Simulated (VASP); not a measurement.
Runs of VASP 6.6.1 on LiTlF4. The structure is tetragonal, space group P4/mmm (No. 123). Conventional cell: a = 3.538 Å, b = 3.538 Å, c = 5.993 Å, α = 90.00°, β = 90.00°, γ = 90.00°. Around Li (site symmetry 4/mmm) lie 10 F at 2.37 to 2.58 Å. Around Tl (site symmetry 4/mmm) lie 10 F at 2.37 to 2.58 Å. F (site symmetry 4mm) has 1 F at 1.26 Å as nearest neighbours. F (site symmetry 4mm) is surrounded by 1 F at 1.26 Å. The cell comes from a database or a generator and needn't be the stable form of this composition.

| task | level | potentials or basis | cell | cutoff (eV) | smearing | potential folders | atoms held fixed (from 0) | other keys | pressure (GPa) | largest force (eV/Å) |
| --- | --- | --- | --- | --- | --- | --- | --- | --- | --- | --- |
| relaxation of the atoms | PBEsol | VASP PAW PBE potentials, recommended | relaxed | 520 | gaussian 0.05 eV | Li Li_sv, Tl Tl_d, F F | - | - | 1.2 | - |
| relaxation of the atoms | revPBE | VASP PAW PBE potentials, materialsproject | relaxed from: volume times 1.15 | 520 | gaussian 0.05 eV | Li Li_sv, Tl Tl_d, F F | [0] | - | -0.5 | 0.01 |
| band structure | LDA | VASP PAW LDA potentials, recommended | as given | 520 | fermi-dirac 0.02 eV | Li Li_sv, Tl Tl_d, F F | - | drawn wide | (b) | 26.87 |
| single point | PBE | VASP PAW PBE potentials, recommended | as given | 520 | fermi-dirac 0.05 eV | Li Li_sv, Tl Tl_d, F F | - | - | 68.2 | 28.42 |
| electrostatic potential | revTPSS | VASP PAW PBE potentials, soft | as given | 400 | gaussian 0.01 eV | Li Li_sv, Tl Tl_d, F F_s | - | - | 76.4 | (a) |
| relaxation of cell and atoms | PBE | VASP PAW PBE potentials, recommended | relaxed | 600 | gaussian 0.05 eV | Li Li_sv, Tl Tl_d, F F | - | - | 0.0 | 0.01 |

Alike in all rows: no spin polarisation; k mesh 8 × 8 × 5.

Fill in the values left out.

(a) 34.71; (b) 59.4.

Caveats: the standard files for N, O and F lose accuracy on very short bonds (some runs); the PAW data sets were made with another functional, which shifts forces and pressure a little (some runs); so large a pressure means that the cell lies far from this level's equilibrium, or that cutoff or potentials fall short (some runs); the cell as given lies far from equilibrium (some runs).

Timing: 6 timed runs behind this (inputs of 6 atoms) took 70 s to 18 min of wall time each (median 4.9 min), on one MPI rank of Intel Xeon 6975P-C (Granite Rapids). For example: PBE single point, 70 s; LDA band structure, 4 min; revPBE relaxation, 5.2 min; PBEsol relaxation, 14 min; PBE cell relaxation, 18 min. Launch command of the longest: `mpirun -np 1 vasp_std > vasp.out`. This isn't a like-for-like benchmark. The hosts were shared with other jobs.

Checking the settings:

There is a fault in the input of one of the VASP runs behind these results (LiTlF4, revTPSS, 8×8×5 mesh, Li_sv Tl_d F_s). ENCUT = 400 eV lies below the default cutoff (ENMAX) of the Li_sv potential. An incomplete basis shows most in the stress, where it acts as a false pressure (Pulay stress), and so also in a relaxed cell. The usual choice for stresses is about 1.3 times the largest ENMAX.

So the calculation was run again with this line in the INCAR, and nothing else changed:

```
ENCUT = 650
```

|  | first run | second run |
| --- | --- | --- |
| pressure (GPa) | 76.40 | 75.12 |
| largest force on an atom (eV/Å) | 34.712 | 34.598 |

With the change the pressure falls by 1.28 GPa and the largest force falls by 0.114 eV/Å. As far as this setting goes, the second run's values are the better ones. The other settings and the input cell are as before, and weren't tested.

Both runs used VASP 6.6.1, the later one in a build with local bug fixes that don't change this comparison. The second took 21 min on one core of an Intel Xeon Platinum 8375C, on a shared host.
